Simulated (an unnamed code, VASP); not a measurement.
**Two plane-wave programs on ZnSe7**

INCAR

```
PREC = Accurate ; ENCUT = 600
EDIFF = 1E-7 ; ISMEAR = 0
SIGMA = 0.1 ; LREAL = False
LASPH = True ; NELM = 80
ALGO = Normal ; ISIF = 3
LWAVE = False ; LCHARG = False
GGA = PE ; IBRION = 2
NSW = 100 ; EDIFFG = -0.01
```

Contents of KPOINTS:

```
Automatic mesh
0
Gamma
  6 6 6
```

The input POSCAR:

```
ZnSe7
1.0
    5.6154630930      0.0000000000      0.0000000000
    0.0000000000      5.6154630930      0.0000000000
    0.0000000000      0.0000000000      5.6154630930
Zn Se
1 7
Direct
    0.5000000000      0.5000000000      0.5000000000
    0.0000000000      0.5000000000      0.5000000000
    0.5000000000      0.0000000000      0.5000000000
    0.5000000000      0.5000000000      0.0000000000
    0.0000000000      0.0000000000      0.0000000000
    0.5000000000      0.0000000000      0.0000000000
    0.0000000000      0.5000000000      0.0000000000
    0.0000000000      0.0000000000      0.5000000000
```

Input for the unnamed code:

```yaml
crystal:
  lattice:
    - [5.615463093, 0.0, 0.0]
    - [0.0, 5.615463093, 0.0]
    - [0.0, 0.0, 5.615463093]
  atoms:
    - { symbol: Zn, position: [0.5, 0.5, 0.5] }
    - { symbol: Se, position: [0.0, 0.5, 0.5] }
    - { symbol: Se, position: [0.5, 0.0, 0.5] }
    - { symbol: Se, position: [0.5, 0.5, 0.0] }
    - { symbol: Se, position: [0.0, 0.0, 0.0] }
    - { symbol: Se, position: [0.5, 0.0, 0.0] }
    - { symbol: Se, position: [0.0, 0.5, 0.0] }
    - { symbol: Se, position: [0.0, 0.0, 0.5] }
basis:
  ecutwfc: 420
kpoints:
  mp_grid: { grid: [6, 6, 6] }
hamiltonian:
  xc: pbe
scf:
  occupations: { method: gaussian, width: 0.1 }
output:
  forces: true
  stress: true
  eigenvalues: true
relax:
  adjacent_minimum: "off"
  f_tol: 0.01
  max_steps: 80
  cell: { stress_tol: 0.05 }
```

Alike in both runs: task relaxation of cell and atoms; functional PBE; k mesh 6 × 6 × 6; occupations gaussian, width 0.1 eV; no spin polarisation.

|  | VASP | unnamed code |
| --- | --- | --- |
| version | VASP 6.6.1 | unnamed code |
| potentials or method | VASP PAW PBE potentials, release 64 (Zn, Se), cutoff 600 eV | scalar-relativistic, plane waves, PAW |
| valence electrons in the cell | 54 | 124 |

VASP gave:

* gap on the k mesh at the Fermi level, each at its own relaxed structure (eV): none
* relaxed volume (Å³/atom): 21.87
* relaxed length of the cell vector where the two differ most in proportion (Å): 5.593

Question: Estimate the unnamed code's values.

Answer: gap on the k mesh at the Fermi level, each at its own relaxed structure (eV): none; relaxed volume (Å³/atom): 21.86; relaxed length of the cell vector where the two differ most in proportion (Å): 5.592.

A gap of «none» marks a metal or a gap that the smearing closes. VASP's potentials hold 54 valence electrons a cell and the unnamed code's 124, so a difference there can come from the potentials and not from the codes.

Noted on VASP's run: too few bands were computed for a metal, which may touch its energy and stress.

How long it took:

|  | unnamed code | VASP |
| --- | --- | --- |
| wall time | 68 s | not given |
| run on | 1 thread | 1 core |
| processor | Intel Xeon Platinum 8375C (Ice Lake) | Intel Xeon 6975P-C (Granite Rapids) |
| launch command | `dft run input.yaml --threads 1 --pin off --max-ram 2560MiB --backend cpu --events-out ev --progress --plain --runs-dir out` | `mpirun -np 1 vasp_std > vasp.out` |

Each time is that of a single run on a host shared with other jobs, which can slow it. The unnamed code's time covers its whole relaxation, of 4 steps. The unnamed code was a development build. These times show the scale of the cost.

Refining the calculation:

There is a warning in the output of the VASP run above:

```
Your highest band is occupied at some k-points! Unless you are
performing a calculation for an insulator or semiconductor, without
unoccupied bands, you have included TOO FEW BANDS!! Please increase
the parameter NBANDS in file INCAR to ensure that the highest band
is unoccupied at all k-points. It is always recommended to include
a few unoccupied bands to accelerate the convergence of
molecular-dynamics runs (even for insulators or semiconductors),
since the presence of unoccupied bands improves wavefunction
prediction and helps to suppress 'band-crossings'.
```

With 32 bands the highest one wasn't always empty. A run without an empty band can't tell whether further states should be occupied, and if they should, its results are off.

The run was repeated with this line in the INCAR, all else as before:

```
NBANDS = 45
```

The warning no longer appears.

|  | first run | second run |
| --- | --- | --- |
| relaxed volume per atom (Å³) | 21.87 | 21.87 |
| relaxed length of the first cell vector (Å) | 5.593 | 5.593 |

Here the values hardly move, which could only be known by checking.

Both runs used VASP 6.6.1, the later one in a build with local bug fixes.
